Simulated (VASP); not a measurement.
**Cr: relaxation of cell and atoms with r2SCAN**

Crystal: Cr.

```
Cr
1.0
     2.58400    0.00000    0.00000
    -1.29200    2.23781    0.00000
     0.00000    0.00000    8.17912
Cr
4
Direct
  0.33333 0.66667 0.37783
  0.66667 0.33333 0.87783
  0.66667 0.33333 0.62217
  0.33333 0.66667 0.12217
```

This isn't the form of Cr at room conditions, which is bcc.

```yaml
Program: VASP 6.6.1
Task: relaxation of cell and atoms
Functional: r2SCAN
Potentials_or_basis: VASP PAW PBE potentials, release 64 (Cr_pv)
Cutoff: 600 eV
k_mesh: 9 × 9 × 2
Occupations: gaussian, width 0.1 eV
Spin: no spin polarisation
Dipole_correction: no
Further_INCAR_settings: ALGO = Normal; EDIFF = 1e-07; IBRION = 2; EDIFFG = -0.04; NSW = 90; ISIF = 3
```

The relaxed volume is 11.88 Å³/atom and the relaxed cell is a = 2.581 Å, b = 2.581 Å, c = 8.239 Å, α = 90.00°, β = 90.00°, γ = 120.00°. The space group after relaxing (to 0.1 Å) is P6_3/mmc (No. 194) and the energy gained by relaxing is 1.0 meV/atom. The ionic steps are 4 and the pressure after relaxing is 0.1 GPa. The largest force after relaxing is 0.021 eV/Å.

Forces on the atoms (eV/Å):
```
Cr   0.000  0.000 -0.021
Cr   0.000  0.000 -0.021
Cr   0.000  0.000  0.021
Cr   0.000  0.000  0.021
```

Stress tensor (GPa, compression positive):
```
0.04 0.00 0.00
0.00 0.04 0.00
0.00 0.00 0.20
```

Step by step:
| step | energy change (eV) | largest force (eV/Å) | pressure (GPa) | volume (Å³) |
| --- | --- | --- | --- | --- |
| 1 | 0.0000 | 0.1082 | 1.44 | 47.30 |
| 2 | -0.0004 | 0.0246 | -2.30 | 48.03 |
| 3 | -0.0032 | 0.0352 | -0.51 | 47.67 |
| 4 | -0.0039 | 0.0208 | 0.10 | 47.53 |

Final structure:
```
Cr
1.0
     2.58094    0.00000    0.00000
    -1.29047    2.23516    0.00000
     0.00000    0.00000    8.23871
Cr
4
Direct
  0.33333 0.66667 0.37843
  0.66667 0.33333 0.87843
  0.66667 0.33333 0.62157
  0.33333 0.66667 0.12157
```

Levels at points of the mesh, in eV from the Fermi level:
| k point | band 21 | band 22 | band 23 | band 24 | band 25 | band 26 | band 27 | band 28 |
| --- | --- | --- | --- | --- | --- | --- | --- | --- |
| (0.00, 0.00, 0.00) | -0.76 | -0.76 | -0.22 | -0.22 | -0.04 | -0.04 | 0.33 | 0.46 |
| (0.00, 0.00, 0.50) | -0.65 | -0.65 | -0.34 | -0.34 | -0.34 | -0.34 | 0.19 | 0.19 |

Run time: 6.2 min on 1 thread of Intel(R) Xeon(R) 6975P-C (Granite Rapids), with other jobs on the host, peak memory 0.22 GiB.

Caveat: the k points lie up to 0.38 Å⁻¹ apart in the final cell; the highest band isn't always empty, so the run may have too few bands; the PAW data sets were made with another functional, which shifts forces and pressure a little; the run has no spin polarisation. Spin polarisation is off, so any magnetic state and its effect on volume and gap are missing.

Follow-up:

The output of the VASP run above holds a warning:

```
Your highest band is occupied at some k-points! Unless you are
performing a calculation for an insulator or semiconductor, without
unoccupied bands, you have included TOO FEW BANDS!! Please increase
the parameter NBANDS in file INCAR to ensure that the highest band
is unoccupied at all k-points. It is always recommended to include
a few unoccupied bands to accelerate the convergence of
molecular-dynamics runs (even for insulators or semiconductors),
since the presence of unoccupied bands improves wavefunction
prediction and helps to suppress 'band-crossings'.
```

With 28 bands the highest one wasn't always empty. A run without an empty band can't tell whether further states should be occupied, and if they should, its results are off.

So the calculation was run again with this line in the INCAR, and nothing else changed:

```
NBANDS = 40
```

The warning no longer appears.

|  | first run | second run |
| --- | --- | --- |
| relaxed volume per atom (Å³) | 11.88 | 11.88 |
| relaxed length of the first cell vector (Å) | 2.581 | 2.581 |
| relaxed length of the third cell vector (Å) | 8.239 | 8.239 |

Here the values hardly move, which could only be known by checking.

Both runs used VASP 6.6.1, the later one in a build with local bug fixes. The second took 8.0 min on one core of an Intel Xeon 6975P-C, on a shared host.

Command line:

```sh
cat potpaw_PBE.64/Cr_pv/POTCAR > POTCAR
cp INCAR.step1 INCAR
mpirun -np 1 vasp_std > vasp.out
cp INCAR.step2 INCAR
mpirun -np 1 vasp_std > vasp.out
```
